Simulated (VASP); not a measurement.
TiB2:

```
CELL_PARAMETERS angstrom
3.02593 0.00000 0.00000
-1.51296 2.62053 0.00000
0.00000 0.00000 3.22877
ATOMIC_POSITIONS crystal
Ti 0.00000 0.00000 0.00000
B 0.33333 0.66667 0.50000
B 0.66667 0.33333 0.50000
```

* Program: VASP 6.6.1
* Task: relaxation of cell and atoms
* Functional: PBE
* Potentials or basis: VASP PAW PBE potentials, release 64 (Ti_sv, B)
* Cutoff: 500 eV
* k mesh: 15 × 15 × 12
* Occupations: fermi-dirac, width 1 eV
* Spin: no spin polarisation

At the start: pressure 14.5 GPa; volume 8.53 Å³/atom.

Where does the relaxation end?

Over 6 steps the energy falls by 28.8 meV/atom and the volume is 9.17 Å³/atom (+7.4 %); space group P6/mmm (No. 191, to 0.1 Å) before and after.

The path:
```csv
step,energy change (eV),largest force (eV/Å),pressure (GPa),volume (Å³)
1,0.0000,0.0000,14.53,25.60
2,-0.0515,0.0000,-7.62,28.58
3,-0.0787,0.0000,-0.38,27.41
4,-0.0857,0.0000,-0.02,27.46
5,-0.0863,0.0000,0.13,27.47
6,-0.0863,0.0000,-0.07,27.50
```

Final structure:
```
Ti B
1.0
     3.06973    0.00000    0.00000
    -1.53487    2.65846    0.00000
     0.00000    0.00000    3.37024
Ti B
1 2
Direct
  0.00000 0.00000 0.00000
  0.33333 0.66667 0.50000
  0.66667 0.33333 0.50000
```

Caveat: so wide a smearing shifts energies and pressures.

The PBE cell relaxation behind this (3 atoms in its input) took 5.4 min (wall time) on one MPI rank of Intel Xeon 8259CL. Launch command: `mpirun -np 1 vasp_std > vasp.out`. The host was shared with other jobs.

A closer look at the VASP input:

There is a warning in the output of the VASP run above:

```
Your highest band is occupied at some k-points! Unless you are
performing a calculation for an insulator or semiconductor, without
unoccupied bands, you have included TOO FEW BANDS!! Please increase
the parameter NBANDS in file INCAR to ensure that the highest band
is unoccupied at all k-points. It is always recommended to include
a few unoccupied bands to accelerate the convergence of
molecular-dynamics runs (even for insulators or semiconductors),
since the presence of unoccupied bands improves wavefunction
prediction and helps to suppress 'band-crossings'.
```

With 13 bands the highest one wasn't always empty. A run without an empty band can't tell whether further states should be occupied, and if they should, its results are off.

So the calculation was run again with this line in the INCAR, and nothing else changed:

```
NBANDS = 19
```

The warning no longer appears.

|  | first run | second run |
| --- | --- | --- |
| energy per atom, σ → 0 (eV) | -8.0166 | -8.0108 |
| relaxed volume per atom (Å³) | 9.17 | 9.18 |
| relaxed length of the first cell vector (Å) | 3.070 | 3.071 |
| relaxed length of the third cell vector (Å) | 3.370 | 3.371 |

With the change the energy per atom rises by 0.0058 eV. As far as this setting goes, the second run's values are the better ones. But the second run ends far from its input cell, whose plane waves it kept, so it should be relaxed again from there. The other settings and the input cell are as before, and weren't tested.

Both runs used VASP 6.6.1, the later one in a build with local bug fixes that don't change this comparison. The second took 178 s on one core of an Intel Xeon 6975P-C, on a shared host.
